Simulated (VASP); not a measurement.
**MgGaC4N4: single point with PBE**

Crystal: MgGaC4N4.

```
Mg Ga C N
1.0
     6.03306    0.00000    0.00000
     0.00000    6.03306    0.00000
     0.00000    0.00000    6.03306
Mg Ga C N
1 1 4 4
Direct
  0.00000 0.00000 0.00000
  0.50000 0.50000 0.50000
  0.20685 0.20685 0.20685
  0.20685 0.79315 0.79315
  0.79315 0.20685 0.79315
  0.79315 0.79315 0.20685
  0.31956 0.31956 0.31956
  0.31956 0.68044 0.68044
  0.68044 0.31956 0.68044
  0.68044 0.68044 0.31956
```

```yaml
Program: VASP 6.6.1
Task: single point
Functional: PBE
Potentials_or_basis: VASP PAW PBE potentials, release 64 (Mg_sv, Ga_d, C, N)
Cutoff: 600 eV
k_mesh: 4 × 4 × 4
Occupations: gaussian, width 0.1 eV
Spin: no spin polarisation
```

- Pressure: 0.4 GPa
- Largest force: 0.374 eV/Å
- Band gap on the k mesh: zero (an odd number of electrons rules out a gap without spin polarisation)

Forces on the atoms (eV/Å):
```
Mg   0.000  0.000  0.000
Ga   0.000  0.000  0.000
C   -0.174 -0.174 -0.174
C   -0.174  0.174  0.174
C    0.174 -0.174  0.174
C    0.174  0.174 -0.174
N    0.216  0.216  0.216
N    0.216 -0.216 -0.216
N   -0.216  0.216 -0.216
N   -0.216 -0.216  0.216
```

Levels at points of the mesh, in eV from the Fermi level:
| k point | band 27 | band 28 | band 29 | band 30 | band 31 | band 32 |
| --- | --- | --- | --- | --- | --- | --- |
| (0.00, 0.00, 0.00) | -6.40 | -6.40 | -6.40 | -0.11 | -0.11 | -0.11 |
| (0.50, 0.00, 0.00) | -6.60 | -6.20 | -6.20 | 0.17 | 0.17 | 0.24 |
| (0.50, 0.50, 0.00) | -6.53 | -6.20 | -6.20 | 0.14 | 0.39 | 0.49 |
| (0.50, 0.50, 0.50) | -6.50 | -6.50 | -6.50 | 0.25 | 0.25 | 0.25 |

Wall time 83 s on 1 thread of Intel(R) Xeon(R) Platinum 8375C CPU @ 2.90GHz (Ice Lake), with other jobs on the host, peak memory 0.38 GiB.

Caveat: the cutoff is under 1.25 times the usual one of these potentials, so pressure, stress and relaxed cells hold a basis-set (Pulay) error.

Refining the calculation:

There is a fault in the input of the VASP run above. ENCUT = 600 eV leaves little margin over the default cutoff (ENMAX) of the Mg_sv potential. An incomplete basis shows most in the stress, where it acts as a false pressure (Pulay stress), and so also in a relaxed cell. The usual choice for stresses is about 1.3 times the largest ENMAX.

So the calculation was run again with this line in the INCAR, all else as before:

```
ENCUT = 650
```

|  | first run | second run |
| --- | --- | --- |
| pressure (GPa) | 0.41 | 0.36 |
| largest force on an atom (eV/Å) | 0.374 | 0.371 |

Here the changes are small in absolute terms, which could only be known by checking.

Both runs used VASP 6.6.1, the later one in a build with local bug fixes that don't change this comparison. The second took 119 s on one core of an Intel Xeon Platinum 8375C, on a shared host.

The calculation was launched with:

```sh
cat potpaw_PBE.64/Mg_sv/POTCAR potpaw_PBE.64/Ga_d/POTCAR potpaw_PBE.64/C/POTCAR potpaw_PBE.64/N/POTCAR > POTCAR
mpirun -np 1 vasp_std > vasp.out
```
